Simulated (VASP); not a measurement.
# SrTe (Pm-3m) in VASP: further runs, part 2 of 2

VASP 6.6.1. The steps go on from the part before.

### 3 EvGW0 quasiparticle levels, LDA

POSCAR

```
SrTe
1.0
    4.0879160000      0.0000000000      0.0000000000
    0.0000000000      4.0879160000      0.0000000000
    0.0000000000      0.0000000000      4.0879160000
Te Sr
1 1
Direct
    0.5000000000      0.5000000000      0.5000000000
    0.0000000000      0.0000000000      0.0000000000
```

INCAR.step1

```
PREC = Accurate
ENCUT = 450
EDIFF = 1E-8
ISMEAR = 0
SIGMA = 0.01
LREAL = False
LASPH = True
NELM = 60
ALGO = Normal
LWAVE = True
LCHARG = False
GGA = CA
```

INCAR.step2

```
PREC = Accurate
ENCUT = 450
EDIFF = 1E-8
ISMEAR = 0
SIGMA = 0.01
LREAL = False
LASPH = True
NELM = 1
ALGO = Exact
LWAVE = True
LCHARG = False
GGA = CA
NBANDS = 446
LOPTICS = True
ISTART = 1
```

INCAR.step3

```
PREC = Accurate
ENCUT = 450
EDIFF = 1E-8
ISMEAR = 0
SIGMA = 0.01
LREAL = False
LASPH = True
ALGO = EVGW0
LWAVE = False
LCHARG = False
GGA = CA
NELMGW = 4
NBANDS = 446
ENCUTGW = 200
NOMEGA = 48
PRECFOCK = Fast
ISTART = 1
NBANDSGW = 16
```

KPOINTS

```
Automatic mesh
0
Gamma
  4 4 4
```

Potentials or basis: VASP PAW LDA potentials, release 64 (Te_GW, Sr_sv_GW).

Started as:

```
$ cat potpaw_LDA.64/Te_GW/POTCAR potpaw_LDA.64/Sr_sv_GW/POTCAR > POTCAR
$ cp INCAR.step1 INCAR
$ mpirun -np 1 vasp_std > vasp.out
$ cp INCAR.step2 INCAR
$ mpirun -np 1 vasp_std > vasp.out
$ cp INCAR.step3 INCAR
$ mpirun -np 1 vasp_std > vasp.out
```

OUTCAR:

```text
PREC = Accurate
   ENCUT = 450
   EDIFF = 1E-8
   ISMEAR = 0
   LREAL = False
   LASPH = True
   GGA = CA
   NELMGW = 4
   ENCUTGW = 200
   PRECFOCK = Fast
   ISTART = 1

 ion  position               nearest neighbor table
   1  0.500  0.500  0.500-   2 3.54   2 3.54   2 3.54   2 3.54   2 3.54   2 3.54   2 3.54   2 3.54

   2  0.000  0.000  0.000-   1 3.54   1 3.54   1 3.54   1 3.54   1 3.54   1 3.54   1 3.54   1 3.54

  LATTYP: Found a simple cubic cell.
 ALAT       =     4.0879160000

  Lattice vectors:

 A1 = (   4.0879160000,   0.0000000000,   0.0000000000)
 A2 = (   0.0000000000,   4.0879160000,   0.0000000000)
 A3 = (   0.0000000000,   0.0000000000,   4.0879160000)

Analysis of symmetry for initial positions (statically):
=====================================================================
 Subroutine PRICEL returns:
 Original cell was already a primitive cell.

 Routine SETGRP: Setting up the symmetry group for a
 simple cubic supercell.

 Subroutine GETGRP returns: Found 48 space group operations
 (whereof 48 operations were pure point group operations)
 out of a pool of 48 trial point group operations.

The static configuration has the point symmetry O_h .

Analysis of symmetry for dynamics (positions and initial velocities):
=====================================================================
 Subroutine PRICEL returns:
 Original cell was already a primitive cell.

 Routine SETGRP: Setting up the symmetry group for a
 simple cubic supercell.

 Subroutine GETGRP returns: Found 48 space group operations
 (whereof 48 operations were pure point group operations)
 out of a pool of 48 trial point group operations.

The dynamic configuration has the point symmetry O_h .

 Subroutine INISYM returns: Found 48 space group operations
 (whereof 48 operations are pure point group operations),
 and found     1 'primitive' translations

----------------------------------------------------------------------------------------

                                     Primitive cell

  volume of cell :      68.3134

  direct lattice vectors                    reciprocal lattice vectors
     4.087916000  0.000000000  0.000000000     0.244623422  0.000000000  0.000000000
     0.000000000  4.087916000  0.000000000     0.000000000  0.244623422  0.000000000
     0.000000000  0.000000000  4.087916000     0.000000000  0.000000000  0.244623422

  length of vectors
     4.087916000  4.087916000  4.087916000     0.244623422  0.244623422  0.244623422

  position of ions in fractional coordinates (direct lattice)
     0.500000000  0.500000000  0.500000000
     0.000000000  0.000000000  0.000000000

  ion indices of the primitive-cell ions
   primitive index   ion index
                 1           1
                 2           2

----------------------------------------------------------------------------------------

 KPOINTS: Automatic mesh

Automatic generation of k-mesh.
 Grid dimensions read from file:
 generate k-points for:    4    4    4

 Generating k-lattice:

  Cartesian coordinates                     Fractional coordinates (reciprocal lattice)
     0.061155855  0.000000000  0.000000000     0.250000000  0.000000000  0.000000000
     0.000000000  0.061155855  0.000000000     0.000000000  0.250000000  0.000000000
     0.000000000  0.000000000  0.061155855     0.000000000  0.000000000  0.250000000

  Length of vectors
     0.061155855  0.061155855  0.061155855

  Shift w.r.t. Gamma in fractional coordinates (k-lattice)
     0.000000000  0.000000000  0.000000000

 Subroutine IBZKPT returns following result:
 ===========================================

 Found     10 irreducible k-points:

 Following reciprocal coordinates:
            Coordinates               Weight
  0.000000  0.000000  0.000000      1.000000
  0.250000  0.000000  0.000000      6.000000
  0.500000  0.000000  0.000000      3.000000
  0.250000  0.250000  0.000000     12.000000
  0.500000  0.250000  0.000000     12.000000
  0.500000  0.500000  0.000000      3.000000
  0.250000  0.250000  0.250000      8.000000
  0.500000  0.250000  0.250000     12.000000
  0.500000  0.500000  0.250000      6.000000
  0.500000  0.500000  0.500000      1.000000
   k-points           NKPTS =     10   k-points in BZ     NKDIM =     64   number of bands    NBANDS=    446
   number of dos      NEDOS =    301   number of ions     NIONS =      2
   total plane-waves  NPLWV =  21952
   dimension x,y,z NGX =    28 NGY =   28 NGZ =   28
   dimension x,y,z NGXF=    56 NGYF=   56 NGZF=   56
   ions per type =               1   1
   NGX,Y,Z   is equivalent  to a cutoff of  11.39, 11.39, 11.39 a.u.
   NGXF,Y,Z  is equivalent  to a cutoff of  22.77, 22.77, 22.77 a.u.
 SYSTEM =  unknown system
   PREC   = accura    normal or accurate (medium, high low for compatibility)
   ISTART =      1    job   : 0-new  1-cont  2-samecut
   ICHARG =      0    charge: 1-file 2-atom 10-const
   ISPIN  =      1    spin polarized calculation?
   LNONCOLLINEAR =      F non collinear calculations
   LSORBIT =      F    spin-orbit coupling
   LASPH  =      T    aspherical Exc in radial PAW
   ENCUT  =  450.0 eV  33.07 Ry    5.75 a.u.   7.07  7.07  7.07*2*pi/ulx,y,z
   NELM   =     60;   NELMIN=  2; NELMDL=  0     # of ELM steps
   EDIFF  = 0.1E-07   stopping-criterion for ELM
   LREAL  =      F    real-space projection
   EDIFFG = 0.1E-06   stopping-criterion for IOM
   NSW    =      0    number of steps for IOM
   IBRION =     -1    ionic relax: 0-MD 1-quasi-New 2-CG
   NFREE  =      0    steps in history (QN), initial steepest desc. (CG)
   ISIF   =      0    stress and relaxation
   ISYM   =      3    0-nonsym 1-usesym 2-fastsym
   POTIM  = 0.5000    time-step for ionic-motion
   TEBEG  =    0.0;   TEEND  =   0.0 temperature during run
   PSTRESS=    0.0 pullay stress
   NELECT =      16.0000    total number of electrons
   NUPDOWN=      -1.0000    fix difference up-down
   EMIN   =  10.00;   EMAX   =-10.00  energy-range for DOS
   EFERMI =   0.00;   METHOD = LEGACY
   ISMEAR =     0;   SIGMA  =   0.01  broadening in eV -4-tet -1-fermi 0-gaus
   EFERMI_NEDOS =   21; number of points for ismear=-14 and -15
   IALGO  =     38    algorithm
   IMIX   =      4    mixing-type and parameters
     AMIX     =   0.40;   BMIX     =  1.00
     AMIX_MAG =   1.60;   BMIX_MAG =  1.00
  volume/ion in A,a.u.               =      34.16       230.50
  Fermi-wavevector in a.u.,A,eV,Ry     =   1.009128  1.906975 13.855344  1.018339
  Thomas-Fermi vector in A             =   2.142037
   LORBIT       =      0    0 simple, 1 ext, 2 COOP (PROOUT), +10 PAW based schemes
   GGA     = CA    functional components
   LHFCALC =     T    Hartree Fock is set to
   PRECFOCK=fast      Normal, Fast or Accurate (Low or Medium for compatibility)
   ENCUT4O =  -1.0   cutoff for four orbital integrals eV
   NKREDX  =     1    reduce k-point grid by
   NKREDY  =     1    reduce k-point grid by
   NKREDZ  =     1    reduce k-point grid by
   AEXX    =    1.0000 exact exchange contribution
   HFSCREEN=    0.0000 screening length (either q_TF or 0.3 A-1)
   HFSCREENC=   0.0000 screening length for correlation (either q_TF or 0.3 A-1)
   ENCUTFOCK=  -1.0 apply spherical cutoff to Coloumb kernel
   IVDW    =     0    specifies the selected vdW correction
   LEPSILON=     F    determine dielectric tensor
   LRPA    =     F    only Hartree local field effects (RPA)
   LRPAFORCE           =     F    calculate RPA forces
   ENCUTGW             = 200.0    cutoff for response function in eV
   ENCUTGWSOFT         = 160.0    soft cutoff for Coulomb kernel in GW response function in eV
   ENCUTLF             =  -1.0    cutoff for local field effects
   NELMGW              =     4    number of iterations in solving QP/BSE equation
   NELMHF              =     1    number of iterations in the inner HF iteration
   NKREDLFX            =     1    NKREDLFY  =   1   NKREDLFZ  =   1
 non-spin polarized calculation
 Gauss-broadening in eV      SIGMA  =   0.01
  energy-cutoff  :      450.00
  volume of cell :       68.31
 maximum number of plane-waves:      1498
  NGX = 16; NGY = 16; NGZ = 16
   NGX = 15   NGY = 15   NGZ = 15
 maximum number of plane-waves:       461

 QP shifts <psi_nk| G(iteration)W_0 |psi_nk>: iteration 1
 for sc-GW calculations column KS-energies equals QP-energies in previous step
 and V_xc(KS)=  KS-energies - (<T + V_ion + V_H > + <T+V_H+V_ion>^1  + <V_x>^1)

 k-point   1 :       0.0000    0.0000    0.0000
  band No.  KS-energies  QP-energies   sigma(KS)   V_xc(KS)     V^pw_x(r,r')   Z            occupation Imag(sigma)

      1     -30.7280     -31.8429     -19.3610     -17.4220     -28.8998       0.5750       2.0000       0.9710
      2     -12.7487     -14.4336     -19.0607     -16.6679     -22.9870       0.7042       2.0000       0.2917
      3     -12.7487     -14.4336     -19.0607     -16.6679     -22.9870       0.7042       2.0000       0.2917
      4     -12.7487     -14.4336     -19.0607     -16.6679     -22.9870       0.7042       2.0000       0.2917
      5      -5.9872      -6.6869     -12.1175     -11.1025     -17.1377       0.6894       2.0000       1.2189
      6       4.3766       3.6950     -11.6034     -10.7024     -12.6050       0.7565       2.0000       0.1303
[... 8 lines left out ...]
     15      13.5861      14.1974      -9.3477     -10.1502      -4.2017       0.7618       0.0000      -0.4939
     16      13.5861      14.1974      -9.3477     -10.1502      -4.2017       0.7618       0.0000      -0.4939
[... 770 lines left out ...]
      1     -32.6165     -32.6865     -19.4885     -13.2484     -28.9205       0.5817       2.0000       0.9029
      2     -15.1187     -15.1542     -18.7983       3.6287     -22.8276       0.6974       2.0000       0.2890
      3     -15.1187     -15.1542     -18.7983       3.6287     -22.8276       0.6974       2.0000       0.2890
      4     -15.1187     -15.1542     -18.7983       3.6287     -22.8276       0.6974       2.0000       0.2890
      5      -5.4745      -5.4860     -12.6781       7.1869     -17.1606       0.6894       2.0000       0.9597
      6       0.9644       0.9588     -10.6783      11.6351     -12.5307       0.7360       2.0000       0.2483
[... 8 lines left out ...]
     15      12.4978      12.5005     -11.5806      24.0822      -6.0682       0.7262       0.0000      -0.4580
     16      12.4978      12.5005     -11.5806      24.0822      -6.0682       0.7262       0.0000      -0.4580
```

Run time: 54 min. Hardware: 1 thread of Intel Xeon Platinum 8488C (Sapphire Rapids), shared host; peak memory 1.2 GiB.

What came out:

```
Band gap on the k mesh, mean-field level : 0.31 eV, direct
Quasiparticle gap                        : 1.57 eV
Least direct quasiparticle gap           : 1.57 eV
```

Quasiparticle gap after each update of the energies (eV): 1.37, 1.54, 1.56, 1.57

Caveat: screening cutoff and mesh are small and nothing is extrapolated, so the quasiparticle values aren't converged; spin-orbit coupling is left out, which moves the levels of the heavy elements.

### 4 The reference run

An earlier run on the cell as given: functional PBE; potentials or basis VASP PAW PBE potentials, release 64 (Te, Sr_sv); cutoff 520 eV; k mesh 7 × 7 × 7; occupations fermi-dirac, width 0.05 eV; no spin polarisation.

* Pressure: 0.0 GPa
* Band gap on the k mesh: 0.87 eV, direct

A second look at the settings:

There is a warning in the output of one of the VASP runs behind these results (SrTe, GW on LDA, 4×4×4 mesh):

```
Automatic setting of frequency mesh for GW failed. Frequency mesh
properly not suitable for determining QP energies. Consider
increasing number of kpoints.
```

The frequency grid, with NOMEGA = 48 and OMEGAMAX left to VASP, is too coarse for a Kohn–Sham gap of 0.31 eV. The warning speaks of k-points, but it appears when OMEGAMAX/NOMEGA is more than about half the Kohn–Sham gap, and a denser frequency grid ends it on the same k mesh.

So the calculation was run again with these lines in the INCAR, all else as before:

```
NOMEGA = 208
OMEGAMAX = 30
```

The warning no longer appears. A third run, with NOMEGA = 320, tests whether that is enough.

|  | first run | second run | third run |
| --- | --- | --- | --- |
| quasiparticle gap (eV) | 1.57 | 1.46 | 1.45 |

The coarse grid made the gap 0.11 eV wider than the second run's. Refining further moves it by only 0.01 eV, so about 1.45 eV is the value to keep from these settings. The k mesh, the bands and the response cutoff are unchanged, so this says nothing about their convergence.

All runs used VASP 6.6.1, the later ones in a build with local bug fixes that don't change this comparison. The second took 48 min on one core of an Intel Xeon 6975P-C, on a shared host.
